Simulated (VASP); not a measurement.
The system is As.

```
As
1.0
     2.95693    0.00000    0.00000
    -1.47846    2.56077    0.00000
     0.00000    0.00000   10.04363
As
4
Direct
  0.00000 0.00000 0.00000
  0.00000 0.00000 0.50000
  0.33333 0.66667 0.75000
  0.66667 0.33333 0.25000
```

This isn't the form of As at room conditions, which is rhombohedral.

* Program: VASP 6.6.1
* Task: relaxation of cell and atoms
* Functional: r2SCAN
* Potentials or basis: VASP PAW PBE potentials, release 64 (As)
* Cutoff: 600 eV
* k mesh: 18 × 18 × 6
* Occupations: gaussian, width 0.1 eV
* Spin: no spin polarisation

At the start: pressure 0.0 GPa; volume 19.01 Å³/atom.

Problem. Where does the relaxation end?

Solution. Over 14 steps the energy falls by 4.9 meV/atom and the volume is 19.19 Å³/atom (+0.9 %); space group P6_3/mmc (No. 194, to 0.1 Å) before and after.

Step by step:
```csv
step,energy change (eV),largest force (eV/Å),pressure (GPa),volume (Å³)
1,0.0000,0.0000,0.01,76.05
2,-0.0001,0.0000,0.01,76.06
3,-0.0004,0.0000,0.03,76.09
4,-0.0018,0.0000,0.09,76.14
5,-0.0073,0.0000,0.20,76.23
6,-0.0189,0.0000,0.29,76.39
7,0.0047,0.0000,0.88,76.61
8,-0.0193,0.0000,0.34,76.44
9,-0.0194,0.0000,0.32,76.43
10,-0.0195,0.0000,0.29,76.47
11,-0.0195,0.0000,0.27,76.49
12,-0.0196,0.0000,0.25,76.52
13,-0.0197,0.0000,0.14,76.59
14,-0.0197,0.0000,-0.03,76.75
```

Final structure:
```xyz
4
Lattice="2.9092 0.0000 0.0000 -1.4546 2.5194 0.0000 0.0000 0.0000 10.4711" Properties=species:S:1:pos:R:3 pbc="T T T"
As    0.0000    0.0000    0.0000
As    0.0000    0.0000    5.2355
As    0.0000    1.6796    7.8533
As    1.4546    0.8398    2.6178
```

Caveat: the highest band isn't always empty, so the run may have too few bands; the PAW data sets were made with another functional, which shifts forces and pressure a little.

The r2SCAN cell relaxation behind this (4 atoms in its input) took 1.9 h (wall time) on one MPI rank of virtual AMD Turin. Launch command: `mpirun -np 1 vasp_std > vasp.out`. The host was shared with other jobs, which can slow a run.

Checking the settings:

The output of the VASP run above holds a warning:

```
Your highest band is occupied at some k-points! Unless you are
performing a calculation for an insulator or semiconductor, without
unoccupied bands, you have included TOO FEW BANDS!! Please increase
the parameter NBANDS in file INCAR to ensure that the highest band
is unoccupied at all k-points. It is always recommended to include
a few unoccupied bands to accelerate the convergence of
molecular-dynamics runs (even for insulators or semiconductors),
since the presence of unoccupied bands improves wavefunction
prediction and helps to suppress 'band-crossings'.
```

With 14 bands the highest one wasn't always empty. A run without an empty band can't tell whether further states should be occupied, and if they should, its results are off.

The run was repeated with this line in the INCAR, and nothing else changed:

```
NBANDS = 20
```

The warning no longer appears.

|  | first run | second run |
| --- | --- | --- |
| relaxed volume per atom (Å³) | 19.19 | 19.18 |
| relaxed length of the first cell vector (Å) | 2.909 | 2.908 |
| relaxed length of the third cell vector (Å) | 10.471 | 10.474 |

Here the values hardly move, which could only be known by checking.

Both runs used VASP 6.6.1, the later one in a build with local bug fixes. The second took 42 min on one core of an Intel Xeon 6975P-C, on a shared host.
